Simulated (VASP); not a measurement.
Set up this calculation in VASP 6.6.1, as the native input.

| Item | Value |
| --- | --- |
| Task | G0W0 quasiparticle levels |
| Functional | PBE |
| Potentials or basis | VASP PAW PBE potentials, release 64 (Si_GW) |
| Cutoff | 500 eV |
| k mesh | 4 × 4 × 4 |
| Occupations | gaussian, width 0.01 eV |
| Spin | no spin polarisation |
| Dipole correction | no |
| GW scheme | G0W0 |
| GW iterations | 1 |
| Cutoff of the response function | 150 |
| Frequency points | 48 |
| Empty bands | 165 |
| Further INCAR settings | ALGO = EVGW0; EDIFF = 1e-08; NBANDS = 169 |

Crystal: Si.

```
Si
1.0
     0.02589    2.72078    2.72078
     2.72078    0.02589    2.72078
     2.72078    2.72078    0.02589
Si
2
Direct
  0.00061 0.00061 0.00061
  0.24939 0.24939 0.24939
```

One way to write it, as run:

POSCAR

```
Si
1.0
    0.0258862294      2.7207839361      2.7207839361
    2.7207839361      0.0258862294      2.7207839361
    2.7207839361      2.7207839361      0.0258862294
Si
2
Direct
    0.0006120971      0.0006120971      0.0006120971
    0.2493879029      0.2493879029      0.2493879029
```

INCAR.step1

```
  PREC = Accurate
  ENCUT = 500
  EDIFF = 1E-8
  ISMEAR = 0
  SIGMA = 0.01
  LREAL = F
  LASPH = T
  NELM = 60
  ALGO = Normal
  LWAVE = T
  LCHARG = F
  GGA = PE
```

INCAR.step2

```
  PREC = Accurate
  ENCUT = 500
  EDIFF = 1E-8
  ISMEAR = 0
  SIGMA = 0.01
  LREAL = F
  LASPH = T
  NELM = 1
  ALGO = Exact
  LWAVE = T
  LCHARG = F
  GGA = PE
  NBANDS = 169
  LOPTICS = T
  ISTART = 1
```

INCAR.step3

```
  PREC = Accurate
  ENCUT = 500
  EDIFF = 1E-8
  ISMEAR = 0
  SIGMA = 0.01
  LREAL = F
  LASPH = T
  ALGO = EVGW0
  LWAVE = F
  LCHARG = F
  GGA = PE
  NELMGW = 1
  NBANDS = 169
  ENCUTGW = 150.0
  NOMEGA = 48
  PRECFOCK = Fast
  ISTART = 1
  NBANDSGW = 12
```

KPOINTS

```
regular mesh
0
Gamma
  4 4 4
```

Potentials or basis: VASP PAW PBE potentials, release 64 (Si_GW).

Run with:

```bash
$ cat potpaw_PBE.64/Si_GW/POTCAR > POTCAR
$ cp INCAR.step1 INCAR
$ mpirun -np 1 vasp_std > vasp.out
$ cp INCAR.step2 INCAR
$ mpirun -np 1 vasp_std > vasp.out
$ cp INCAR.step3 INCAR
$ mpirun -np 1 vasp_std > vasp.out
```

Results of the run:

```json
{
 "Quasiparticle gap": "1.06 eV",
 "Least direct quasiparticle gap": "3.01 eV",
 "Band gap of the starting levels on the mesh": "0.56 eV",
 "Least direct gap of the starting levels on the mesh": "2.37 eV"
}
```

Caveat: the k points lie up to 0.50 Å⁻¹ apart; screening cutoff and mesh are small and nothing is extrapolated, so the quasiparticle values aren't converged.

It took 4.8 min on 1 thread of Intel Xeon 8259CL (shared host), peak memory 0.45 GiB.

Follow-up:

There is a warning in the output of the VASP run above:

```
Automatic setting of frequency mesh for GW failed. Frequency mesh
properly not suitable for determining QP energies. Consider
increasing number of kpoints.
```

The frequency grid, with NOMEGA = 48 and OMEGAMAX left to VASP, is too coarse for a Kohn–Sham gap of 0.56 eV. The warning speaks of k-points, but it appears when OMEGAMAX/NOMEGA is more than about half the Kohn–Sham gap, and a denser frequency grid ends it on the same k mesh.

So the calculation was run again with these lines in the INCAR, and nothing else changed:

```
NOMEGA = 128
OMEGAMAX = 30
```

The warning no longer appears. A third run, with NOMEGA = 224, tests whether that is enough.

|  | first run | second run | third run |
| --- | --- | --- | --- |
| quasiparticle gap (eV) | 1.06 | 1.06 | 1.05 |
| least direct quasiparticle gap (eV) | 3.01 | 3.01 | 3.00 |

Here the coarse grid did little harm: the three values of the gap lie within 0.01 eV, and those of the direct gap within 0.01 eV. That could only be known by checking. The k mesh, the bands and the response cutoff are unchanged, so this says nothing about their convergence.

All runs used VASP 6.6.1, the later ones in a build with local bug fixes that don't change this comparison. The second took 180 s on one core of an Intel Xeon Platinum 8375C, on a shared host.
